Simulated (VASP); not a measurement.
# TePb (Fm-3m) in VASP: a series of runs

Aim: see how the results for TePb move with the level of theory and the settings. Levels: PBEsol, LDA. Tasks: G0W0 quasiparticle levels.

Everything below comes from runs of VASP 6.6.1. Logs are shortened: lines on timing, memory, paths and dates and some standing lists are left out, and cuts for length are marked.

## 1. The cell of the first run

It takes space group Fm-3m (No. 225, cubic). The conventional cell has a = 6.536 Å, b = 6.536 Å, c = 6.536 Å, α = 90.00°, β = 90.00°, γ = 90.00°. Te (site symmetry m-3m) has 6 Pb at 3.27 Å within 4.3 Å. Pb (site symmetry m-3m) has 6 Te at 3.27 Å within 4.3 Å.

## 2. G0W0 quasiparticle levels, PBEsol

The input, POSCAR:

```
TePb
1.0
    0.0000000000      3.2678555508      3.2678555508
    3.2678555508      0.0000000000      3.2678555508
    3.2678555508      3.2678555508      0.0000000000
Te Pb
1 1
Direct
    0.5000000000      0.5000000000      0.5000000000
    0.0000000000      0.0000000000      0.0000000000
```

The input, INCAR.step1:

```
  ALGO = Normal
  EDIFF = 1E-8
  ENCUT = 500
  GGA = PS
  ISMEAR = 0
  LASPH = True
  LCHARG = False
  LREAL = False
  LWAVE = True
  NELM = 80
  PREC = Accurate
  SIGMA = 0.01
```

The input, INCAR.step2:

```
  ALGO = Exact
  EDIFF = 1E-8
  ENCUT = 500
  GGA = PS
  ISMEAR = 0
  ISTART = 1
  LASPH = True
  LCHARG = False
  LOPTICS = True
  LREAL = False
  LWAVE = True
  NBANDS = 41
  NELM = 1
  PREC = Accurate
  SIGMA = 0.01
```

The input, INCAR.step3:

```
  ALGO = EVGW0
  EDIFF = 1E-8
  ENCUT = 500
  ENCUTGW = 60
  GGA = PS
  ISMEAR = 0
  ISTART = 1
  LASPH = True
  LCHARG = False
  LREAL = False
  LWAVE = False
  NBANDS = 41
  NBANDSGW = 19
  NELMGW = 1
  NOMEGA = 48
  PREC = Accurate
  PRECFOCK = Fast
  SIGMA = 0.01
```

The input, KPOINTS:

```
k-points
0
Gamma
  2 2 2
```

Potentials or basis: VASP PAW PBE potentials, release 64 (Te_GW, Pb_d_GW).

The run is started by

```bash
> cat potpaw_PBE.64/Te_GW/POTCAR potpaw_PBE.64/Pb_d_GW/POTCAR > POTCAR
> cp INCAR.step1 INCAR
> mpirun -np 1 vasp_std > vasp.out
> cp INCAR.step2 INCAR
> mpirun -np 1 vasp_std > vasp.out
> cp INCAR.step3 INCAR
> mpirun -np 1 vasp_std > vasp.out
```

OUTCAR:

```text
EDIFF = 1E-8
   ENCUT = 500
   ENCUTGW = 60
   GGA = PS
   ISMEAR = 0
   ISTART = 1
   LASPH = True
   LREAL = False
   NELMGW = 1
   PREC = Accurate
   PRECFOCK = Fast

 ion  position               nearest neighbor table
   1  0.500  0.500  0.500-   2 3.27   2 3.27   2 3.27   2 3.27   2 3.27   2 3.27
   2  0.000  0.000  0.000-   1 3.27   1 3.27   1 3.27   1 3.27   1 3.27   1 3.27

  LATTYP: Found a face centered cubic cell.
 ALAT       =     6.5357111016

  Lattice vectors:

 A1 = (   0.0000000000,   3.2678555508,   3.2678555508)
 A2 = (   3.2678555508,   0.0000000000,   3.2678555508)
 A3 = (   3.2678555508,   3.2678555508,   0.0000000000)

Analysis of symmetry for initial positions (statically):
=====================================================================
 Subroutine PRICEL returns:
 Original cell was already a primitive cell.

 Routine SETGRP: Setting up the symmetry group for a
 face centered cubic supercell.

 Subroutine GETGRP returns: Found 48 space group operations
 (whereof 48 operations were pure point group operations)
 out of a pool of 48 trial point group operations.

The static configuration has the point symmetry O_h .

Analysis of symmetry for dynamics (positions and initial velocities):
=====================================================================
 Subroutine PRICEL returns:
 Original cell was already a primitive cell.

 Routine SETGRP: Setting up the symmetry group for a
 face centered cubic supercell.

 Subroutine GETGRP returns: Found 48 space group operations
 (whereof 48 operations were pure point group operations)
 out of a pool of 48 trial point group operations.

The dynamic configuration has the point symmetry O_h .

 Subroutine INISYM returns: Found 48 space group operations
 (whereof 48 operations are pure point group operations),
 and found     1 'primitive' translations

----------------------------------------------------------------------------------------

                                     Primitive cell

  volume of cell :      69.7941

  direct lattice vectors                    reciprocal lattice vectors
     0.000000000  3.267855551  3.267855551    -0.153005539  0.153005539  0.153005539
[... 35 lines left out ...]

 Subroutine IBZKPT returns following result:
 ===========================================

 Found      3 irreducible k-points:

 Following reciprocal coordinates:
            Coordinates               Weight
  0.000000  0.000000  0.000000      1.000000
  0.500000  0.000000  0.000000      4.000000
  0.500000  0.500000  0.000000      3.000000
   k-points           NKPTS =      3   k-points in BZ     NKDIM =      8   number of bands    NBANDS=     41
   number of dos      NEDOS =    301   number of ions     NIONS =      2
   total plane-waves  NPLWV =  46656
   dimension x,y,z NGX =    36 NGY =   36 NGZ =   36
   dimension x,y,z NGXF=    72 NGYF=   72 NGZF=   72
   ions per type =               1   1
   NGX,Y,Z   is equivalent  to a cutoff of  12.95, 12.95, 12.95 a.u.
   NGXF,Y,Z  is equivalent  to a cutoff of  25.90, 25.90, 25.90 a.u.
 SYSTEM =  unknown system
   PREC   = accura    normal or accurate (medium, high low for compatibility)
   ISTART =      1    job   : 0-new  1-cont  2-samecut
   ICHARG =      0    charge: 1-file 2-atom 10-const
   ISPIN  =      1    spin polarized calculation?
   LNONCOLLINEAR =      F non collinear calculations
   LSORBIT =      F    spin-orbit coupling
   LASPH  =      T    aspherical Exc in radial PAW
   ENCUT  =  500.0 eV  36.75 Ry    6.06 a.u.   8.43  8.43  8.43*2*pi/ulx,y,z
   NELM   =     60;   NELMIN=  2; NELMDL=  0     # of ELM steps
   EDIFF  = 0.1E-07   stopping-criterion for ELM
   LREAL  =      F    real-space projection
   EDIFFG = 0.1E-06   stopping-criterion for IOM
   NSW    =      0    number of steps for IOM
   IBRION =     -1    ionic relax: 0-MD 1-quasi-New 2-CG
   NFREE  =      0    steps in history (QN), initial steepest desc. (CG)
   ISIF   =      0    stress and relaxation
   ISYM   =      3    0-nonsym 1-usesym 2-fastsym
   POTIM  = 0.5000    time-step for ionic-motion
   TEBEG  =    0.0;   TEEND  =   0.0 temperature during run
   PSTRESS=    0.0 pullay stress
   NELECT =      22.0000    total number of electrons
   NUPDOWN=      -1.0000    fix difference up-down
   EMIN   =  10.00;   EMAX   =-10.00  energy-range for DOS
   EFERMI =   0.00;   METHOD = LEGACY
   ISMEAR =     0;   SIGMA  =   0.01  broadening in eV -4-tet -1-fermi 0-gaus
   EFERMI_NEDOS =   21; number of points for ismear=-14 and -15
   IALGO  =     38    algorithm
   IMIX   =      4    mixing-type and parameters
     AMIX     =   0.40;   BMIX     =  1.00
     AMIX_MAG =   1.60;   BMIX_MAG =  1.00
  volume/ion in A,a.u.               =      34.90       235.50
  Fermi-wavevector in a.u.,A,eV,Ry     =   1.114148  2.105434 16.889262  1.241326
  Thomas-Fermi vector in A             =   2.250740
   LORBIT       =      0    0 simple, 1 ext, 2 COOP (PROOUT), +10 PAW based schemes
   GGA     = PS    functional components
   LHFCALC =     T    Hartree Fock is set to
   PRECFOCK=fast      Normal, Fast or Accurate (Low or Medium for compatibility)
   ENCUT4O =  -1.0   cutoff for four orbital integrals eV
   NKREDX  =     1    reduce k-point grid by
   NKREDY  =     1    reduce k-point grid by
   NKREDZ  =     1    reduce k-point grid by
   AEXX    =    1.0000 exact exchange contribution
   HFSCREEN=    0.0000 screening length (either q_TF or 0.3 A-1)
   HFSCREENC=   0.0000 screening length for correlation (either q_TF or 0.3 A-1)
   ENCUTFOCK=  -1.0 apply spherical cutoff to Coloumb kernel
   IVDW    =     0    specifies the selected vdW correction
   LEPSILON=     F    determine dielectric tensor
   LRPA    =     F    only Hartree local field effects (RPA)
   LRPAFORCE           =     F    calculate RPA forces
   ENCUTGW             =  60.0    cutoff for response function in eV
   ENCUTGWSOFT         =  48.0    soft cutoff for Coulomb kernel in GW response function in eV
   ENCUTLF             =  -1.0    cutoff for local field effects
   NELMGW              =     1    number of iterations in solving QP/BSE equation
   NELMHF              =     1    number of iterations in the inner HF iteration
   NKREDLFX            =     1    NKREDLFY  =   1   NKREDLFZ  =   1
 non-spin polarized calculation
 Gauss-broadening in eV      SIGMA  =   0.01
  energy-cutoff  :      500.00
  volume of cell :       69.79
 maximum number of plane-waves:      1807
 NGX is ok and might be reduce to    36
  NGX = 18; NGY = 18; NGZ = 18
   NGX = 17   NGY = 17   NGZ = 17
 maximum number of plane-waves:        80
 NGX is ok and might be reduce to    12

 QP shifts <psi_nk| G(iteration)W_0 |psi_nk>: iteration 1
 for sc-GW calculations column KS-energies equals QP-energies in previous step
 and V_xc(KS)=  KS-energies - (<T + V_ion + V_H > + <T+V_H+V_ion>^1  + <V_x>^1)

 k-point   1 :       0.0000    0.0000    0.0000
  band No.  KS-energies  QP-energies   sigma(KS)   V_xc(KS)     V^pw_x(r,r')   Z            occupation Imag(sigma)

      1    -136.0942    -164.2061     -29.7851       5.3775     -36.1922       0.7995       2.0000       1.0530
      2     -13.3550     -21.6979     -20.0676      -9.8889     -25.2704       0.8196       2.0000       0.9806
      3     -13.3550     -21.6979     -20.0676      -9.8889     -25.2704       0.8196       2.0000       0.9806
      4     -13.3550     -21.6979     -20.0676      -9.8889     -25.2704       0.8196       2.0000       0.9806
      5     -13.3527     -21.6579     -20.0888      -9.9213     -25.3525       0.8168       2.0000       1.0049
      6     -13.3527     -21.6579     -20.0888      -9.9213     -25.3525       0.8168       2.0000       1.0049
[... 44 lines left out ...]
      5     -13.3327     -21.6651     -20.1060      -9.8963     -25.3016       0.8161       2.0000       0.9729
      6     -13.3327     -21.6651     -20.1060      -9.8963     -25.3016       0.8161       2.0000       0.9729
[... 11 lines left out ...]
     18      14.3719      15.3674      -7.0807      -8.2477      -2.9141       0.8531       0.0000      -0.9213
     19      15.0784      16.2541      -6.6071      -7.9908      -2.2029       0.8498       0.0000      -0.9323
```

OUTCAR.step1:

```text
EDIFF = 1E-8
   ENCUT = 500
   GGA = PS
   ISMEAR = 0
   LASPH = True
[... 251 lines left out ...]
 -----------------------------------------------------------------------------------
      3.26786      3.26786      3.26786        -0.000000     -0.000000     -0.000000
      0.00000      0.00000      0.00000         0.000000      0.000000      0.000000
 -----------------------------------------------------------------------------------
    total drift:                               -0.000000      0.000000      0.000000

  FREE ENERGIE OF THE ION-ELECTRON SYSTEM (eV)
  ---------------------------------------------------
  free  energy   TOTEN  =        -6.6269245468 eV

  energy  without entropy=       -6.6269245468  energy(sigma->0) =       -6.62692455
```

OUTCAR.step2:

```text
EDIFF = 1E-8
   ENCUT = 500
   GGA = PS
   ISMEAR = 0
[... 610 lines left out ...]
  --------------------------------------------------------------------------------------------------------------
     0.00000   412.60706   412.60706   412.60706     0.00000     0.00000    -0.00000
     2.02458  -225.54165  -225.54165  -225.54165    -0.00000    -0.00000     0.00000
     4.04916   -31.95406   -31.95406   -31.95406    -0.00000    -0.00000     0.00000
     6.07375   -20.00046   -20.00046   -20.00046    -0.00000    -0.00000     0.00000
     8.09833    -7.40009    -7.40009    -7.40009    -0.00000    -0.00000     0.00000
    10.12291    -9.92829    -9.92829    -9.92829    -0.00000    -0.00000     0.00000
[... 92 lines left out ...]
   198.40906     0.97987     0.97987     0.97987    -0.00000    -0.00000     0.00000
   200.43364     0.98027     0.98027     0.98027    -0.00000    -0.00000     0.00000
```

Run time: 1.9 min. Hardware: 1 thread of Intel Xeon 8259CL, shared host; peak memory 0.6 GiB.

Results:

```yaml
Band_gap_on_the_k_mesh_mean-field_level: 0.57 eV, direct
Quasiparticle_gap: 1.19 eV
Least_direct_quasiparticle_gap: 1.19 eV
```

Caveat: the k points lie up to 0.83 Å⁻¹ apart; screening cutoff and mesh are small and nothing is extrapolated, so the quasiparticle values aren't converged; spin-orbit coupling is left out, which moves the levels of the heavy elements. A k mesh can miss the band edges.

## 3. G0W0 quasiparticle levels, LDA

POSCAR is that of step 2.

The input, INCAR.step1:

```
ALGO = Normal
EDIFF = 1E-8
ENCUT = 500
GGA = CA
ISMEAR = 0
LASPH = T
LCHARG = F
LREAL = F
LWAVE = T
NELM = 80
PREC = Accurate
SIGMA = 0.01
```

The input, INCAR.step2:

```
ALGO = Exact
EDIFF = 1E-8
ENCUT = 500
GGA = CA
ISMEAR = 0
ISTART = 1
LASPH = T
LCHARG = F
LOPTICS = T
LREAL = F
LWAVE = T
NBANDS = 103
NELM = 1
PREC = Accurate
SIGMA = 0.01
```

The input, INCAR.step3:

```
ALGO = EVGW0
EDIFF = 1E-8
ENCUT = 500
ENCUTGW = 60.0
GGA = CA
ISMEAR = 0
ISTART = 1
LASPH = T
LCHARG = F
LREAL = F
LWAVE = F
NBANDS = 103
NBANDSGW = 19
NELMGW = 1
NOMEGA = 48
PREC = Accurate
PRECFOCK = Fast
SIGMA = 0.01
```

KPOINTS is that of step 2.

Potentials or basis: VASP PAW LDA potentials, release 64 (Te_GW, Pb_d_GW).

The run is started by

```bash
> cat potpaw_LDA.64/Te_GW/POTCAR potpaw_LDA.64/Pb_d_GW/POTCAR > POTCAR
> cp INCAR.step1 INCAR
> mpirun -np 1 vasp_std > vasp.out
> cp INCAR.step2 INCAR
> mpirun -np 1 vasp_std > vasp.out
> cp INCAR.step3 INCAR
> mpirun -np 1 vasp_std > vasp.out
```

OUTCAR:

```text
EDIFF = 1E-8
   ENCUT = 500
   ENCUTGW = 60.0
   GGA = CA
   ISMEAR = 0
   ISTART = 1
   LASPH = T
   LREAL = F
   NELMGW = 1
   PREC = Accurate
   PRECFOCK = Fast

 ion  position               nearest neighbor table
   1  0.500  0.500  0.500-   2 3.27   2 3.27   2 3.27   2 3.27   2 3.27   2 3.27
   2  0.000  0.000  0.000-   1 3.27   1 3.27   1 3.27   1 3.27   1 3.27   1 3.27

  LATTYP: Found a face centered cubic cell.
 ALAT       =     6.5357111016

  Lattice vectors:
[... 146 lines left out ...]
   LEPSILON=     F    determine dielectric tensor
   LRPA    =     F    only Hartree local field effects (RPA)
   LRPAFORCE           =     F    calculate RPA forces
   ENCUTGW             =  60.0    cutoff for response function in eV
   ENCUTGWSOFT         =  48.0    soft cutoff for Coulomb kernel in GW response function in eV
   ENCUTLF             =  -1.0    cutoff for local field effects
   NELMGW              =     1    number of iterations in solving QP/BSE equation
   NELMHF              =     1    number of iterations in the inner HF iteration
   NKREDLFX            =     1    NKREDLFY  =   1   NKREDLFZ  =   1
 non-spin polarized calculation
 Gauss-broadening in eV      SIGMA  =   0.01
  energy-cutoff  :      500.00
  volume of cell :       69.79
 maximum number of plane-waves:      1807
 NGX is ok and might be reduce to    36
  NGX = 18; NGY = 18; NGZ = 18
   NGX = 17   NGY = 17   NGZ = 17
 maximum number of plane-waves:        80
 NGX is ok and might be reduce to    12

 QP shifts <psi_nk| G(iteration)W_0 |psi_nk>: iteration 1
 for sc-GW calculations column KS-energies equals QP-energies in previous step
 and V_xc(KS)=  KS-energies - (<T + V_ion + V_H > + <T+V_H+V_ion>^1  + <V_x>^1)

 k-point   1 :       0.0000    0.0000    0.0000
  band No.  KS-energies  QP-energies   sigma(KS)   V_xc(KS)     V^pw_x(r,r')   Z            occupation Imag(sigma)

      1    -135.5222    -163.9543     -29.2394       6.2325     -36.1545       0.8015       2.0000       1.0343
      2     -13.4334     -21.9603     -20.2679      -9.8356     -25.2822       0.8174       2.0000       0.9534
      3     -13.4334     -21.9603     -20.2679      -9.8356     -25.2822       0.8174       2.0000       0.9534
      4     -13.4334     -21.9603     -20.2679      -9.8356     -25.2822       0.8174       2.0000       0.9534
      5     -13.4334     -21.9603     -20.2679      -9.8356     -25.2822       0.8174       2.0000       0.9534
      6     -13.4334     -21.9603     -20.2679      -9.8356     -25.2822       0.8174       2.0000       0.9534
[... 44 lines left out ...]
      5     -13.4107     -21.9322     -20.2864      -9.8275     -25.2800       0.8148       2.0000       0.9384
      6     -13.4107     -21.9322     -20.2864      -9.8275     -25.2800       0.8148       2.0000       0.9384
[... 11 lines left out ...]
     18      14.3080      14.9334      -7.6455      -8.3829      -2.9067       0.8481       0.0000      -0.9254
     19      15.0262      15.7928      -7.2367      -8.1450      -2.2091       0.8440       0.0000      -0.9376
```

OUTCAR.step1:

```text
EDIFF = 1E-8
   ENCUT = 500
   GGA = CA
   ISMEAR = 0
   LASPH = T
[... 251 lines left out ...]
 -----------------------------------------------------------------------------------
      3.26786      3.26786      3.26786         0.000000     -0.000000     -0.000000
      0.00000      0.00000      0.00000         0.000000      0.000000      0.000000
 -----------------------------------------------------------------------------------
    total drift:                               -0.000000      0.000000      0.000000

  FREE ENERGIE OF THE ION-ELECTRON SYSTEM (eV)
  ---------------------------------------------------
  free  energy   TOTEN  =        -7.0930452326 eV

  energy  without entropy=       -7.0930452326  energy(sigma->0) =       -7.09304523
```

OUTCAR.step2:

```text
EDIFF = 1E-8
   ENCUT = 500
   GGA = CA
   ISMEAR = 0
[... 610 lines left out ...]
  --------------------------------------------------------------------------------------------------------------
     0.00000   560.57072   560.57072   560.57072     0.00000     0.00000    -0.00000
     2.43142  -124.52576  -124.52576  -124.52576     0.00000    -0.00000     0.00000
     4.86284   -20.38438   -20.38438   -20.38438     0.00000    -0.00000     0.00000
     7.29426   -13.50378   -13.50378   -13.50378     0.00000    -0.00000     0.00000
     9.72568    -5.62369    -5.62369    -5.62369     0.00000    -0.00000     0.00000
    12.15710    -3.56010    -3.56010    -3.56010     0.00000    -0.00000     0.00000
[... 92 lines left out ...]
   238.27924     0.98252     0.98252     0.98252     0.00000    -0.00000     0.00000
   240.71066     0.98287     0.98287     0.98287     0.00000    -0.00000     0.00000
```

Wall time 85 s (1 thread of Intel Xeon Platinum 8488C (Sapphire Rapids), shared host); peak memory 0.61 GiB.

What came out:

```yaml
Band_gap_on_the_k_mesh_mean-field_level: 0.50 eV, direct
Quasiparticle_gap: 1.20 eV
Least_direct_quasiparticle_gap: 1.20 eV
```

Caveat: the k points lie up to 0.83 Å⁻¹ apart; screening cutoff and mesh are small and nothing is extrapolated, so the quasiparticle values aren't converged; spin-orbit coupling is left out, which moves the levels of the heavy elements.

Checking the settings:

There is a warning in the output of the VASP runs behind these results:

```
Automatic setting of frequency mesh for GW failed. Frequency mesh
properly not suitable for determining QP energies. Consider
increasing number of kpoints.
```

The frequency grid is too coarse. The warning speaks of k-points, but it appears when OMEGAMAX/NOMEGA is more than about half the Kohn–Sham gap, and a denser frequency grid ends it on the same k mesh.

Each run in the table below was done again with the change shown and all else as before, and then once more to test whether that is enough. The warning no longer appears.

| run | change | quantity | first run | second run | third run |
| --- | --- | --- | --- | --- | --- |
| TePb, PBEsol, 2×2×2 mesh | NOMEGA 48 → 128, OMEGAMAX default → 30, then NOMEGA 224 | quasiparticle gap (eV) | 1.19 | 0.86 | 0.86 |
| TePb, LDA, 2×2×2 mesh | NOMEGA 48 → 144, OMEGAMAX default → 30, then NOMEGA 240 | quasiparticle gap (eV) | 1.20 | 0.91 | 0.90 |

The first change moves the values by up to 0.33 eV, and the next by up to 0.01 eV, which is a guide to the uncertainty that this setting still leaves. The k mesh, the bands and the response cutoff are unchanged, so this says nothing about their convergence.

All runs used VASP 6.6.1, the later ones in a build with local bug fixes that don't change this comparison. The second runs took 42 s to 63 s each on one core of an Intel Xeon, on a shared host.
